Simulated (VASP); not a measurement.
Input of a VASP 6.6.1 run:

INCAR

```
SYSTEM = YTe
PREC = Accurate
ENCUT = 520
EDIFF = 1E-8
ISMEAR = -1
SIGMA = 0.15
LREAL = .False.
LASPH = .True.
NELM = 80
ALGO = Normal
ISIF = 2
LWAVE = .False.
LCHARG = .True.
IBRION = 8
NSW = 1
```

Contents of KPOINTS:

```
Automatic mesh
0
Gamma
  12 12 12
  0 0 0
```

File POSCAR:

```
YTe
1.0
    0.0000000000      2.9087209548      2.9087209548
    2.9087209548      0.0000000000      2.9087209548
    2.9087209548      2.9087209548      0.0000000000
Y Te
1 1
Direct
    0.0000000000      0.0000000000      0.0000000000
    0.5000000000      0.5000000000      0.5000000000
```

Potentials or basis: VASP PAW LDA potentials, release 64 (Y_sv, Te).

Launch:

```bash
$ cat potpaw_LDA.64/Y_sv/POTCAR potpaw_LDA.64/Te/POTCAR > POTCAR
$ mpirun -np 1 vasp_std > vasp.out
```

Estimate the highest phonon frequency at Γ, LO-TO splitting left out.

222 cm⁻¹.

Phonon frequencies in cm⁻¹ (negative: imaginary):
| q point | frequencies |
| --- | --- |
| (0.000, 0.000, 0.000) | 0 0 0 222 222 222 |

Caveat: the cell stands under pressure or tension, which shifts response properties.

Timing: the LDA phonon run behind this took 9.1 min (wall time) on one MPI rank of Intel Xeon 8259CL. The host was shared, so the time is rough.

Follow-up:

The output of the VASP run above holds a warning:

```
Your highest band is occupied at some k-points! Unless you are
performing a calculation for an insulator or semiconductor, without
unoccupied bands, you have included TOO FEW BANDS!! Please increase
the parameter NBANDS in file INCAR to ensure that the highest band
is unoccupied at all k-points. It is always recommended to include
a few unoccupied bands to accelerate the convergence of
molecular-dynamics runs (even for insulators or semiconductors),
since the presence of unoccupied bands improves wavefunction
prediction and helps to suppress 'band-crossings'.
```

With 12 bands the highest one wasn't always empty. A run without an empty band can't tell whether further states should be occupied, and if they should, its results are off.

So the calculation was run again with this line in the INCAR, and nothing else changed:

```
NBANDS = 18
```

The warning no longer appears.

|  | first run | second run |
| --- | --- | --- |
| highest mode of the calculated cell (cm⁻¹) | 222 | 221 |

Here the values hardly move, which could only be known by checking.

Both runs used VASP 6.6.1, the later one in a build with local bug fixes. The second took 5.1 min on one core of an Intel Xeon 6975P-C, on a shared host.
